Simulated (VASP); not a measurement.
Wanted: the native input for a VASP 6.6.1 run.

```
Task                   : single point
Functional             : LDA
Potentials or basis    : VASP PAW LDA potentials, release 64 (Mg_sv, O)
Cutoff                 : 600 eV
k mesh                 : 8 × 8 × 8
Occupations            : gaussian, width 0.1 eV
Spin                   : no spin polarisation
Dipole correction      : no
Further INCAR settings : ALGO = Normal; EDIFF = 1e-06; NBANDS = 15
```

The structure of MgO lies in POSCAR:

```
MgO
1.0
    0.0000000000      2.0816499858      2.0816499858
    2.0816499858      0.0000000000      2.0816499858
    2.0816499858      2.0816499858      0.0000000000
Mg O
1 1
Direct
    0.0000000000      0.0000000000      0.0000000000
    0.5000000000      0.5000000000      0.5000000000
```

These files were run (other wordings do the same):

INCAR

```
PREC = Accurate
ENCUT = 600
EDIFF = 1E-6
ISMEAR = 0
SIGMA = 0.1
LREAL = F
LASPH = T
NELM = 120
ALGO = Normal
ISIF = 2
LWAVE = F
LCHARG = F
NBANDS = 15
GGA_COMPAT = F
```

KPOINTS

```
Automatic mesh
0
Gamma
  8 8 8
```

Potentials or basis: VASP PAW LDA potentials, release 64 (Mg_sv, O).

The run is started by

```bash
$ cat potpaw_LDA.64/Mg_sv/POTCAR potpaw_LDA.64/O/POTCAR > POTCAR
$ mpirun -np 1 vasp_std > vasp.out
```

Results of the run:

The pressure is -0.1 GPa and the band gap on the k mesh is 5.03 eV.

Caveat: the cutoff is under 1.25 times the usual one of these potentials, so pressure, stress and relaxed cells hold a basis-set (Pulay) error.

Wall time 6.4 s on 1 thread of AMD EPYC 7R13 Processor (Zen 3) (shared host), peak memory 0.09 GiB.

Follow-up:

A setting needs another look in the VASP run above. ENCUT = 600 eV leaves little margin over the default cutoff (ENMAX) of the Mg_sv potential. An incomplete basis shows most in the stress, where it acts as a false pressure (Pulay stress), and so also in a relaxed cell. The usual choice for stresses is about 1.3 times the largest ENMAX.

So the calculation was run again with this line in the INCAR, and nothing else changed:

```
ENCUT = 650
```

|  | first run | second run |
| --- | --- | --- |
| pressure (GPa) | -0.13 | -0.51 |
| gap on the k mesh (eV) | 5.03 | 5.03 |

With the change the pressure falls by 0.38 GPa. As far as this setting goes, the second run's values are the better ones. The other settings and the input cell are as before, and weren't tested.

Both runs used VASP 6.6.1, the later one in a build with local bug fixes that don't change this comparison. The second took 5 s on one core of an Intel Xeon Platinum 8259CL, on a shared host.
